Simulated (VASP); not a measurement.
# GaAs (Imm2) in VASP: G0W0 quasiparticle levels with PBEsol

Aim: the G0W0 quasiparticle levels of GaAs with PBEsol.

All numbers are computed with VASP 6.6.1; they aren't measurements. Logs are shortened: lines on timing, memory, paths and dates and some standing lists are left out, and cuts for length are marked.

## Step 1: The cell of the first run

It takes space group Imm2 (No. 44, orthorhombic). The conventional cell has a = 3.962 Å, b = 4.003 Å, c = 5.684 Å, α = 90.00°, β = 90.00°, γ = 90.00°. Within 3.2 Å of Ga (site symmetry mm2) lie 4 As at 2.44 to 2.45 Å. As (site symmetry mm2) has 4 Ga at 2.44 to 2.45 Å within 3.2 Å.

## Step 2: G0W0 quasiparticle levels, PBEsol

Contents of POSCAR:

```
GaAs
1.0
   -0.0144416955      2.8158585216      2.8421481567
    2.8158585216     -0.0144416955      2.8421481567
    2.8014168261      2.8014168261      0.0000000000
Ga As
1 1
Direct
   -0.0007236732     -0.0007236732      0.0007236732
    0.2507236732      0.2507236732      0.2492763268
```

Contents of INCAR.step1:

```
  ALGO = Normal
  EDIFF = 1E-8
  ENCUT = 500
  GGA = PS
  ISMEAR = 0
  LASPH = True
  LCHARG = False
  LREAL = False
  LWAVE = True
  NELM = 80
  PREC = Accurate
  SIGMA = 0.01
```

Contents of INCAR.step2:

```
  ALGO = Exact
  EDIFF = 1E-8
  ENCUT = 500
  GGA = PS
  ISMEAR = 0
  ISTART = 1
  LASPH = True
  LCHARG = False
  LOPTICS = True
  LREAL = False
  LWAVE = True
  NBANDS = 256
  NELM = 1
  PREC = Accurate
  SIGMA = 0.01
```

Contents of INCAR.step3:

```
  ALGO = EVGW0
  EDIFF = 1E-8
  ENCUT = 500
  ENCUTGW = 180.0
  GGA = PS
  ISMEAR = 0
  ISTART = 1
  LASPH = True
  LCHARG = False
  LREAL = False
  LWAVE = False
  NBANDS = 256
  NBANDSGW = 17
  NELMGW = 1
  NOMEGA = 96
  OMEGAMAX = 20
  PREC = Accurate
  PRECFOCK = Fast
  SIGMA = 0.01
```

Contents of KPOINTS:

```
k-points
0
Gamma
  4 4 4
```

Potentials or basis: VASP PAW PBE potentials, release 64 (Ga_d_GW, As_GW).

The run is started by

```
$ cat potpaw_PBE.64/Ga_d_GW/POTCAR potpaw_PBE.64/As_GW/POTCAR > POTCAR
$ cp INCAR.step1 INCAR
$ mpirun -np 1 vasp_std > vasp.out
$ cp INCAR.step2 INCAR
$ mpirun -np 1 vasp_std > vasp.out
$ cp INCAR.step3 INCAR
$ mpirun -np 1 vasp_std > vasp.out
```

OUTCAR:

```text
EDIFF = 1E-8
   ENCUT = 500
   ENCUTGW = 180.0
   GGA = PS
   ISMEAR = 0
   ISTART = 1
   LASPH = True
   LREAL = False
   NELMGW = 1
   PREC = Accurate
   PRECFOCK = Fast

 ion  position               nearest neighbor table
   1  0.999  0.999  0.001-   2 2.44   2 2.44   2 2.45   2 2.45
   2  0.251  0.251  0.249-   1 2.44   1 2.44   1 2.45   1 2.45

  LATTYP: Found a body centered orthorhombic cell.
 ALAT       =     3.9618016693
 B/A-ratio  =     1.0103102797
 C/A-ratio  =     1.4347755864

  Lattice vectors:

 A1 = (   0.0144416955,  -2.8158585216,  -2.8421481567)
 A2 = (  -0.0144416955,   2.8158585216,  -2.8421481567)
 A3 = (   2.8158585216,  -0.0144416955,   2.8421481567)

Analysis of symmetry for initial positions (statically):
=====================================================================
 Subroutine PRICEL returns:
 Original cell was already a primitive cell.

 Routine SETGRP: Setting up the symmetry group for a
 body centered orthorhombic supercell.

 Subroutine GETGRP returns: Found  4 space group operations
 (whereof  4 operations were pure point group operations)
 out of a pool of  8 trial point group operations.

The static configuration has the point symmetry C_2v.

Analysis of symmetry for dynamics (positions and initial velocities):
=====================================================================
 Subroutine PRICEL returns:
 Original cell was already a primitive cell.

 Routine SETGRP: Setting up the symmetry group for a
 body centered orthorhombic supercell.

 Subroutine GETGRP returns: Found  4 space group operations
 (whereof  4 operations were pure point group operations)
 out of a pool of  8 trial point group operations.

The dynamic configuration has the point symmetry C_2v.

 Subroutine INISYM returns: Found  4 space group operations
 (whereof  4 operations are pure point group operations),
 and found     1 'primitive' translations

----------------------------------------------------------------------------------------

                                     Primitive cell

  volume of cell :      45.0699

  direct lattice vectors                    reciprocal lattice vectors
    -0.014441696  2.815858522  2.842148157    -0.176659705  0.176659705  0.175923271
     2.815858522 -0.014441696  2.842148157     0.176659705 -0.176659705  0.175923271
     2.801416826  2.801416826  0.000000000     0.178481115  0.178481115 -0.175923271

  length of vectors
     4.000884142  4.000884142  3.961801669     0.305558995  0.305558995  0.307668676

  position of ions in fractional coordinates (direct lattice)
     0.999276327  0.999276327  0.000723673
     0.250723673  0.250723673  0.249276327

  ion indices of the primitive-cell ions
   primitive index   ion index
                 1           1
                 2           2

----------------------------------------------------------------------------------------

 KPOINTS: k-points

Automatic generation of k-mesh.
 Grid dimensions read from file:
 generate k-points for:    4    4    4

 Generating k-lattice:

  Cartesian coordinates                     Fractional coordinates (reciprocal lattice)
    -0.044164926  0.044164926  0.043980818     0.250000000  0.000000000  0.000000000
     0.044164926 -0.044164926  0.043980818     0.000000000  0.250000000  0.000000000
     0.044620279  0.044620279 -0.043980818     0.000000000  0.000000000  0.250000000

  Length of vectors
     0.076389749  0.076389749  0.076917169

  Shift w.r.t. Gamma in fractional coordinates (k-lattice)
     0.000000000  0.000000000  0.000000000

 Subroutine IBZKPT returns following result:
 ===========================================

 Found     18 irreducible k-points:

 Following reciprocal coordinates:
            Coordinates               Weight
  0.000000  0.000000  0.000000      1.000000
  0.250000  0.000000  0.000000      4.000000
  0.500000  0.000000  0.000000      2.000000
  0.250000  0.250000  0.000000      2.000000
  0.500000  0.250000  0.000000      4.000000
 -0.250000  0.250000  0.000000      2.000000
[... 10 lines left out ...]
  0.250000  0.250000  0.500000      2.000000
 -0.250000  0.250000  0.500000      2.000000
   k-points           NKPTS =     18   k-points in BZ     NKDIM =     64   number of bands    NBANDS=    256
   number of dos      NEDOS =    301   number of ions     NIONS =      2
   total plane-waves  NPLWV =  27000
   dimension x,y,z NGX =    30 NGY =   30 NGZ =   30
   dimension x,y,z NGXF=    60 NGYF=   60 NGZF=   60
   ions per type =               1   1
   NGX,Y,Z   is equivalent  to a cutoff of  12.47, 12.47, 12.59 a.u.
   NGXF,Y,Z  is equivalent  to a cutoff of  24.93, 24.93, 25.18 a.u.
 SYSTEM =  unknown system
   PREC   = accura    normal or accurate (medium, high low for compatibility)
   ISTART =      1    job   : 0-new  1-cont  2-samecut
   ICHARG =      0    charge: 1-file 2-atom 10-const
   ISPIN  =      1    spin polarized calculation?
   LNONCOLLINEAR =      F non collinear calculations
   LSORBIT =      F    spin-orbit coupling
   LASPH  =      T    aspherical Exc in radial PAW
   ENCUT  =  500.0 eV  36.75 Ry    6.06 a.u.   7.29  7.29  7.22*2*pi/ulx,y,z
   NELM   =     60;   NELMIN=  2; NELMDL=  0     # of ELM steps
   EDIFF  = 0.1E-07   stopping-criterion for ELM
   LREAL  =      F    real-space projection
   EDIFFG = 0.1E-06   stopping-criterion for IOM
   NSW    =      0    number of steps for IOM
   IBRION =     -1    ionic relax: 0-MD 1-quasi-New 2-CG
   NFREE  =      0    steps in history (QN), initial steepest desc. (CG)
   ISIF   =      0    stress and relaxation
   ISYM   =      3    0-nonsym 1-usesym 2-fastsym
   POTIM  = 0.5000    time-step for ionic-motion
   TEBEG  =    0.0;   TEEND  =   0.0 temperature during run
   PSTRESS=    0.0 pullay stress
   NELECT =      18.0000    total number of electrons
   NUPDOWN=      -1.0000    fix difference up-down
   EMIN   =  10.00;   EMAX   =-10.00  energy-range for DOS
   EFERMI =   0.00;   METHOD = LEGACY
   ISMEAR =     0;   SIGMA  =   0.01  broadening in eV -4-tet -1-fermi 0-gaus
   EFERMI_NEDOS =   21; number of points for ismear=-14 and -15
   IALGO  =     38    algorithm
   IMIX   =      4    mixing-type and parameters
     AMIX     =   0.40;   BMIX     =  1.00
     AMIX_MAG =   1.60;   BMIX_MAG =  1.00
  volume/ion in A,a.u.               =      22.53       152.07
  Fermi-wavevector in a.u.,A,eV,Ry     =   1.205600  2.278254 19.775689  1.453472
  Thomas-Fermi vector in A             =   2.341292
   LORBIT       =      0    0 simple, 1 ext, 2 COOP (PROOUT), +10 PAW based schemes
   GGA     = PS    functional components
   LHFCALC =     T    Hartree Fock is set to
   PRECFOCK=fast      Normal, Fast or Accurate (Low or Medium for compatibility)
   ENCUT4O =  -1.0   cutoff for four orbital integrals eV
   NKREDX  =     1    reduce k-point grid by
   NKREDY  =     1    reduce k-point grid by
   NKREDZ  =     1    reduce k-point grid by
   AEXX    =    1.0000 exact exchange contribution
   HFSCREEN=    0.0000 screening length (either q_TF or 0.3 A-1)
   HFSCREENC=   0.0000 screening length for correlation (either q_TF or 0.3 A-1)
   ENCUTFOCK=  -1.0 apply spherical cutoff to Coloumb kernel
   IVDW    =     0    specifies the selected vdW correction
   LEPSILON=     F    determine dielectric tensor
   LRPA    =     F    only Hartree local field effects (RPA)
   LRPAFORCE           =     F    calculate RPA forces
   ENCUTGW             = 180.0    cutoff for response function in eV
   ENCUTGWSOFT         = 144.0    soft cutoff for Coulomb kernel in GW response function in eV
   ENCUTLF             =  -1.0    cutoff for local field effects
   NELMGW              =     1    number of iterations in solving QP/BSE equation
   NELMHF              =     1    number of iterations in the inner HF iteration
   NKREDLFX            =     1    NKREDLFY  =   1   NKREDLFZ  =   1
 non-spin polarized calculation
 Gauss-broadening in eV      SIGMA  =   0.01
  energy-cutoff  :      500.00
  volume of cell :       45.07
 maximum number of plane-waves:      1162
 NGX is ok and might be reduce to    30
  NGX = 16; NGY = 16; NGZ = 16
   NGX = 15   NGY = 15   NGZ = 15
 maximum number of plane-waves:       259

 QP shifts <psi_nk| G(iteration)W_0 |psi_nk>: iteration 1
 for sc-GW calculations column KS-energies equals QP-energies in previous step
 and V_xc(KS)=  KS-energies - (<T + V_ion + V_H > + <T+V_H+V_ion>^1  + <V_x>^1)

 k-point   1 :       0.0000    0.0000    0.0000
  band No.  KS-energies  QP-energies   sigma(KS)   V_xc(KS)     V^pw_x(r,r')   Z            occupation Imag(sigma)

      1     -11.0517     -13.1621     -24.8335     -21.6741     -35.0079       0.6680       2.0000       0.1727
      2     -11.0493     -13.1594     -24.8353     -21.6762     -35.0119       0.6679       2.0000       0.1724
      3     -11.0493     -13.1594     -24.8353     -21.6762     -35.0119       0.6679       2.0000       0.1724
      4     -10.9712     -13.1059     -24.9646     -21.7766     -35.1209       0.6696       2.0000       0.1466
      5     -10.9712     -13.1059     -24.9646     -21.7766     -35.1209       0.6696       2.0000       0.1466
      6      -8.9829      -9.3235     -11.8005     -11.2470     -18.0897       0.6155       2.0000       0.8292
[... 9 lines left out ...]
     16      13.9493      13.9024     -10.0171      -9.9539      -4.4984       0.7417       0.0000      -0.2816
     17      15.0284      14.9045      -8.1130      -7.9480      -2.2332       0.7510       0.0000      -0.4362

 k-point   2 :       0.2500    0.0000    0.0000
  band No.  KS-energies  QP-energies   sigma(KS)   V_xc(KS)     V^pw_x(r,r')   Z            occupation Imag(sigma)

      1     -11.0924     -13.1566     -24.5434     -21.4477     -34.6630       0.6668       2.0000       0.1876
      2     -11.0389     -13.1491     -24.8578     -21.6976     -35.0379       0.6677       2.0000       0.1713
      3     -11.0389     -13.1491     -24.8578     -21.6976     -35.0379       0.6677       2.0000       0.1713
      4     -10.9707     -13.1041     -24.9637     -21.7773     -35.1230       0.6696       2.0000       0.1461
      5     -10.9707     -13.1041     -24.9637     -21.7773     -35.1230       0.6696       2.0000       0.1461
      6      -8.2899      -8.6746     -12.2087     -11.6175     -18.3162       0.6506       2.0000       0.7993
[... 9 lines left out ...]
     16      12.8024      12.7342      -9.3219      -9.2312      -3.9631       0.7522       0.0000      -0.2559
     17      15.4963      15.5285      -8.9375      -8.9798      -2.8611       0.7606       0.0000      -0.4649

 k-point   3 :       0.5000    0.0000    0.0000
  band No.  KS-energies  QP-energies   sigma(KS)   V_xc(KS)     V^pw_x(r,r')   Z            occupation Imag(sigma)
[... 295 lines left out ...]
      1     -11.1277     -13.1579     -24.3810     -21.3305     -34.4779       0.6655       2.0000       0.1977
      2     -11.0276     -13.1437     -24.8802     -21.7144     -35.0578       0.6684       2.0000       0.1668
      3     -11.0235     -13.1423     -24.8955     -21.7286     -35.0828       0.6691       2.0000       0.1700
      4     -10.9744     -13.1040     -24.9517     -21.7694     -35.1104       0.6692       2.0000       0.1466
      5     -10.9690     -13.1000     -24.9561     -21.7760     -35.1187       0.6701       2.0000       0.1469
      6      -7.2977      -7.6960     -12.6492     -12.0577     -18.4406       0.6734       2.0000       0.7063
[... 9 lines left out ...]
     16      16.3542      16.3773      -9.1947      -9.2254      -3.0001       0.7504       0.0000      -0.5196
     17      16.9957      16.9660      -8.6416      -8.6013      -2.6421       0.7372       0.0000      -0.4969

 k-point  18 :      -0.2500    0.2500    0.5000
  band No.  KS-energies  QP-energies   sigma(KS)   V_xc(KS)     V^pw_x(r,r')   Z            occupation Imag(sigma)

      1     -11.1483     -13.1684     -24.3280     -21.2901     -34.4202       0.6650       2.0000       0.2002
      2     -11.0189     -13.1413     -24.9073     -21.7385     -35.0931       0.6698       2.0000       0.1653
      3     -11.0055     -13.1243     -24.9169     -21.7509     -35.1033       0.6692       2.0000       0.1661
      4     -10.9833     -13.1112     -24.9393     -21.7583     -35.0988       0.6689       2.0000       0.1483
      5     -10.9656     -13.0950     -24.9598     -21.7805     -35.1250       0.6697       2.0000       0.1462
      6      -6.3685      -6.7462     -13.1102     -12.5612     -18.6100       0.6881       2.0000       0.6118
[... 9 lines left out ...]
     16      17.0785      17.0927      -9.6945      -9.7137      -3.3916       0.7428       0.0000      -0.6064
     17      17.5441      17.5602     -10.1434     -10.1654      -3.5761       0.7341       0.0000      -0.6151
```

It took 11 min on 1 thread of Intel Xeon 8259CL, shared host; peak memory 0.73 GiB.

Results:

- Quasiparticle gap: 1.29 eV
- Least direct quasiparticle gap: 1.29 eV
- Band gap of the starting levels on the mesh: 0.39 eV
- Least direct gap of the starting levels on the mesh: 0.39 eV

Caveat: the k points lie up to 0.48 Å⁻¹ apart; screening cutoff and mesh are small and nothing is extrapolated, so the quasiparticle values aren't converged.

A closer look at the VASP input:

There is a warning in the output of the VASP run above:

```
Automatic setting of frequency mesh for GW failed. Frequency mesh
properly not suitable for determining QP energies. Consider
increasing number of kpoints.
```

The frequency grid, with NOMEGA = 96 and OMEGAMAX = 20, is too coarse for a Kohn–Sham gap of 0.39 eV. The warning speaks of k-points, but it appears when OMEGAMAX/NOMEGA is more than about half the Kohn–Sham gap, and a denser frequency grid ends it on the same k mesh.

The run was repeated with this line in the INCAR, all else as before:

```
NOMEGA = 192
```

The warning no longer appears. A third run, with NOMEGA = 288, tests whether that is enough.

|  | first run | second run | third run |
| --- | --- | --- | --- |
| quasiparticle gap (eV) | 1.29 | 1.27 | 1.27 |

Here the coarse grid did little harm: the three gaps lie within 0.02 eV. That could only be known by checking. The k mesh, the bands and the response cutoff are unchanged, so this says nothing about their convergence.

All runs used VASP 6.6.1, the later ones in a build with local bug fixes that don't change this comparison. The second took 11 min on one core of an Intel Xeon 6975P-C, on a shared host.
